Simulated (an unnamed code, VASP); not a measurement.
**Cross-check of TePtSe between VASP and the unnamed code**

Aim: how closely do two programs agree when they are given the same cell, functional and k mesh? The cell is taken from a series of runs on this material, whose earlier steps may have relaxed, scaled, displaced or heated it; both programs get it as it stands.

Program: the unnamed code. Level of theory: plane waves, with VASP 6.6.1 beside it; zone-centre phonons at PBEsol. Results are calculated unless marked as measured.

## (1) The structure

The cell holds 3 atoms: 1 Pt, 1 Se and 1 Te. Its edges and angles: a = 3.725 Å, b = 3.812 Å, c = 30.000 Å, α = 90.0°, β = 90.0°, γ = 119.3°. Vacuum lies along c.

## (2) the unnamed code: zone-centre phonons, PBEsol, pair 1

The unnamed code runs on its PAW soft_1 files.

Second derivatives magnify differences that forces hide, and they need a tight electronic threshold.

Contents of input.yaml:

```yaml
crystal:
  lattice:
    - [3.725367415, 0.0, 0.0]
    - [-1.8626837075, 3.3260441441, 0.0]
    - [0.0, 0.0, 30.0]
  atoms:
    - { symbol: Pt, position: [-0.0003034682, -0.0006069364, 0.3337101348] }
    - { symbol: Se, position: [0.329957695, 0.65991539, 0.3771163541] }
    - { symbol: Te, position: [0.6703457732, 0.3406915464, 0.2858401776] }
  periodic: [true, true, false]
kpoints:
  mp_grid: { grid: [9, 9, 1] }
hamiltonian:
  xc: pbesol
  pseudopotentials: { kind: paw, paw: { folder: soft_1 }, xc_functional: pbe }
scf:
  occupations: { method: fixed }
output:
  eigenvalues: true
phonons:
  method: dfpt
```

Run with:

```
> dft run input.yaml --threads 4 --pin off --max-ram 16384MiB --backend cpu --events-out ev --progress --plain --runs-dir out
```

Numbers of over 12 decimals in the logs are rounded to 6 here.

Output:

```text
zone centre: on kpoints.mp_grid the ground state, and the responses unless they are solved on pairs of k-points, stand on 25 of the mesh's 81 k-points, reduced under 2 symmetry operations, with k and −k counted as one. Each operation leaves every solved displacement unchanged or reverses it
Engine: dft, aarch64-unknown-linux-gnu
Pseudopotentials: kind: paw
Pseudopotential: Pt, paw, valence charge 18, recommended cutoff 420 eV (normal), soft_1/Pt.paw
Pseudopotential: Se, paw, valence charge 16, recommended cutoff 420 eV (normal), soft_1/Se.paw
Pseudopotential: Te, paw, valence charge 16, recommended cutoff 420 eV (normal), soft_1/Te.paw
Functional definition: PBEsol
  exchange = pbesol_x
  correlation = pbesol_c
Crystal: 3 atoms, lattice volume = 371.722 Å³
Basis set: ecut = 420 eV, 7273 PW (Γ), exchange–correlation on 54×54×432 points (8 copies of the dense FFT grid, shifted against one another)
Bands: 30, of which v1, the nominal top of the filled ones, is band 25 counted from 1 (24 counted from 0)
Symmetry: 2 space group operations
k-points: 25 of 81 (time reversal used)
Non-local potential: Pt, projectors of the file, l = 0: 3, l = 1: 2, l = 2: 2, l = 3: 1
Non-local potential: Se, projectors of the file, l = 0: 2, l = 1: 2, l = 2: 3, l = 3: 1
Non-local potential: Te, projectors of the file, l = 0: 2, l = 1: 2, l = 2: 2, l = 3: 1
PAW form: soft (Blöchl's): semilocal exchange-correlation on the pseudo side does not see the compensation charge
PAW frozen core: Pt, regenerated for the run's functional, and the local potential with it (the file was generated under x = pbe(κ = 0.804, μ = 0.219515), c = pbe(β = 0.066725))
PAW frozen core: Se, regenerated for the run's functional, and the local potential with it (the file was generated under x = pbe(κ = 0.804, μ = 0.219515), c = pbe(β = 0.066725))
PAW frozen core: Te, regenerated for the run's functional, and the local potential with it (the file was generated under x = pbe(κ = 0.804, μ = 0.219515), c = pbe(β = 0.066725))
PAW one-centre angular grid: Pt, 590 points (default); XC on 64 Gauss nodes
PAW one-centre angular grid: Se, 590 points (default); XC on 64 Gauss nodes
PAW one-centre angular grid: Te, 590 points (default); XC on 64 Gauss nodes
Initial density: superposition of atomic densities (neutral atoms: chi_scale 0, normalization atom)
Initial wavefunctions: pseudopotential atomic-orbital guess
Functional: x = pbesol(κ = 0.804, μ = 0.123457), c = pbesol(β = 0.046)
SCF iter   1: F=—  HF=-24712.876280 eV  |F-HF|=—  |Δ(HF+E_count)|=         —  Δρ=2.97e-2  dr2=3.84e0  ethr=3.10e-3  ⟨swp⟩=7.0  Hψ=3387  notcnv=0  defer=73
preconditioner: auto → Resta (q_TF=auto, 1.953 Å⁻¹)  ε∞=2.0  [insulator: Δε(μ)=1.314 eV  Ē_g=9.049 eV  n_scr=40 (ndim 8)  ℏωp=9.0 eV  f_vac=0.777  ε∞_Penn≈2.0  vacuum switching on, ρ_ref=5.9e-3 e/Å³]
SCF iter   2: F=—  HF=-24712.797575 eV  |F-HF|=—  |Δ(HF+E_count)|=   7.87e-2  Δρ=1.92e-2  dr2=6.18e0  ethr=3.10e-3  ⟨swp⟩=4.7  Hψ=2061  notcnv=0  defer=74
SCF iter   3: F=—  HF=-24712.257505 eV  |F-HF|=—  |Δ(HF+E_count)|=   5.40e-1  Δρ=9.08e-3  dr2=1.48e0  ethr=3.10e-3  ⟨swp⟩=4.2  Hψ=1526  notcnv=0  defer=75
SCF iter   4: F=—  HF=-24712.135809 eV  |F-HF|=—  |Δ(HF+E_count)|=   1.22e-1  Δρ=6.66e-3  dr2=7.36e-2  ethr=2.96e-3  ⟨swp⟩=3.4  Hψ=1120  notcnv=0  defer=75
SCF iter   5: F=—  HF=-24712.119807 eV  |F-HF|=—  |Δ(HF+E_count)|=   1.60e-2  Δρ=1.58e-3  dr2=2.06e-2  ethr=1.47e-4  ⟨swp⟩=3.4  Hψ=1381  notcnv=0  defer=75
SCF iter   6: F=—  HF=-24712.118493 eV  |F-HF|=—  |Δ(HF+E_count)|=   1.31e-3  Δρ=3.28e-4  dr2=9.30e-4  ethr=4.13e-5  ⟨swp⟩=3.6  Hψ=1045  notcnv=0  defer=75
SCF iter   7: F=—  HF=-24712.118538 eV  |F-HF|=—  |Δ(HF+E_count)|=   4.53e-5  Δρ=1.07e-4  dr2=5.14e-5  ethr=1.86e-6  ⟨swp⟩=3.5  Hψ=1524  notcnv=0  defer=75
SCF iter   8: F=—  HF=-24712.118547 eV  |F-HF|=—  |Δ(HF+E_count)|=   8.43e-6  Δρ=2.88e-5  dr2=1.08e-5  ethr=1.03e-7  ⟨swp⟩=3.4  Hψ=1539  notcnv=0  defer=75
SCF iter   9: F=—  HF=-24712.118534 eV  |F-HF|=—  |Δ(HF+E_count)|=   1.30e-5  Δρ=1.06e-5  dr2=1.42e-6  ethr=2.16e-8  ⟨swp⟩=3.2  Hψ=1542  notcnv=0  defer=75
SCF iter  10: F=—  HF=-24712.118640 eV  |F-HF|=—  |Δ(HF+E_count)|=   1.06e-4  Δρ=5.68e-6  dr2=8.88e-8  ethr=2.84e-9  ⟨swp⟩=3.3  Hψ=1415  notcnv=0  defer=75
SCF iter  11: F=—  HF=-24712.118640 eV  |F-HF|=—  |Δ(HF+E_count)|=   6.11e-9  Δρ=1.07e-6  dr2=5.92e-9  ethr=1.78e-10  ⟨swp⟩=3.2  Hψ=1374  notcnv=0  defer=75
SCF iter  12: F=—  HF=-24712.118640 eV  |F-HF|=—  |Δ(HF+E_count)|=   2.28e-9  Δρ=7.17e-7  dr2=4.91e-9  ethr=1.18e-11  ⟨swp⟩=3.0  Hψ=1440  notcnv=0  defer=75
SCF iter  13: F=-24712.118640 eV  HF=-24712.118640 eV  |F-HF|=1.31e-10  |Δ(HF+E_count)|=  2.87e-10  Δρ=8.92e-8  dr2=6.79e-11  ethr=1.00e-12  ⟨swp⟩=30.0  Hψ=8631  notcnv=0
SCF 1 converged in 13 iterations: F = -24712.118640 eV  dr2 = 6.79e-11
  greatest PAW one-centre occupation: 1.000 electrons in one spin orbital (limit 2), on the Pt atom at site 0 (counted from 0), in its partial waves of l = 0
DFPT response loops at Γ: preconditioner auto → none (the input reference at scf.mixing.eps_inf says where Resta's filter doesn't serve); β = 0.50; Broyden in place of MSR1
SCF converged after 13 iterations
Free energy (F): -24712.118640 eV
Harris-Foulkes:  -24712.118640 eV  (|F-HF|=1.31e-10)
Internal energy: -24712.118640 eV  (E = F + TS)
E sigma→0 (E₀):  -24712.118640 eV
Fermi energy:    -4.971537 eV
--- Per-component energies (eV) ---
  E_band       = -1724.863479
  E_kinetic    = 881.114584
  E_local      = -117828.675038  (includes V_loc(G=0)·N_el)
  E_nonlocal   = -77.030335
  E_hartree    = 58335.272127
  E_xc         = -437.345112
  E_vxc        = -463.424904  (∫ρ·V_xc dr)
  E_paw        = -16026.684790  (= ΣΔE_a)
  E_vpaw       = -907.391770  (= ΣTr[D̂ρ^β])
  E_aug_tail   = 0.000832  (compensation charges beyond the density's cutoff)
  E_ewald      = 50439.558799
  E_core_change = 1.670294  (= ΣΔE_core)
  E_smearing   = -0.000000  (= −TS)
  E_closure    = -0.000000  (closes the sum)
  Σ components = -24712.118640   (vs F -24712.118640, Δ=0.00e0)
--- Band table (eV; the first three rows and the last of 25) ---
  k-point 0: bands = [... 21 lower, -7.0567, -5.9135, -5.2183, -4.9715, -2.3365 (-2.3365°), -2.2887 (-2.2887°), -1.2974 (-1.2976°), -0.3378, ... 1 higher]
  k-point 1: bands = [... 21 lower, -7.3055, -5.8526, -5.4141, -5.0349, -3.2698, -2.5010, -0.9229 (-0.9236°), -0.0125, ... 1 higher]
  k-point 2: bands = [... 21 lower, -7.7971, -6.0850, -5.5797, -5.3850, -4.1733, -2.7419, -0.3035 (-0.3052°), -0.0976, ... 1 higher]
  k-point 24: bands = [... 21 lower, -7.7231, -7.2136, -6.8449, -5.7055, -4.2387, -3.1492, -0.0485 (-0.0485°), 0.7578, ... 1 higher]
  ° read free of the cell's end (the report's vacuum.weakly_bound_levels)
--- Phonons (Γ-DFPT): 9 representative perturbations + reference, on 25 of 81 k-points (Σ response iterations 44) ---
  k mesh reduced under 2 symmetry operations, with k and −k counted as one. Each operation leaves every solved displacement unchanged or reverses it
  ASR residual: 1.517e-4 → 0.000e0 eV/Å²; symmetrization residual: 3.210e-5 eV/Å²
  ASR residual per site (eV/Å²): 1.03e-4 9.61e-5 1.52e-4
  Γ frequencies (cm⁻¹): 0.00 0.00 0.00 151.37 153.05 174.90 202.73 207.04 212.24
  non-analytic LO–TO correction: not included (Born effective charges unavailable; polar crystals: no LO–TO splitting at Γ)
```

The job ended after 2 min (4 threads of Arm Neoverse V1, shared host; peak memory 1.4 GiB).

In the SCF lines HF is the Harris–Foulkes energy and dr2 the Hartree energy of the density residual, in eV; the loop may stop once dr2 is under the threshold and the program's other checks hold. Hψ counts applications of the Hamiltonian.

[end of part 1 of 3]

[Lines on the potential files, build, host, timing and source positions are cut from VASP's logs without a mark.]

[Logs are printed without paths, hosts, clocks, repeated set-up lines and the standing remarks that a program may print on its own settings, such as how far it seeks lower states.]

[Hosts, paths, dates, database ids (printed as entryN), source tags and the programs' standing remarks are cut or masked in the printed files.]
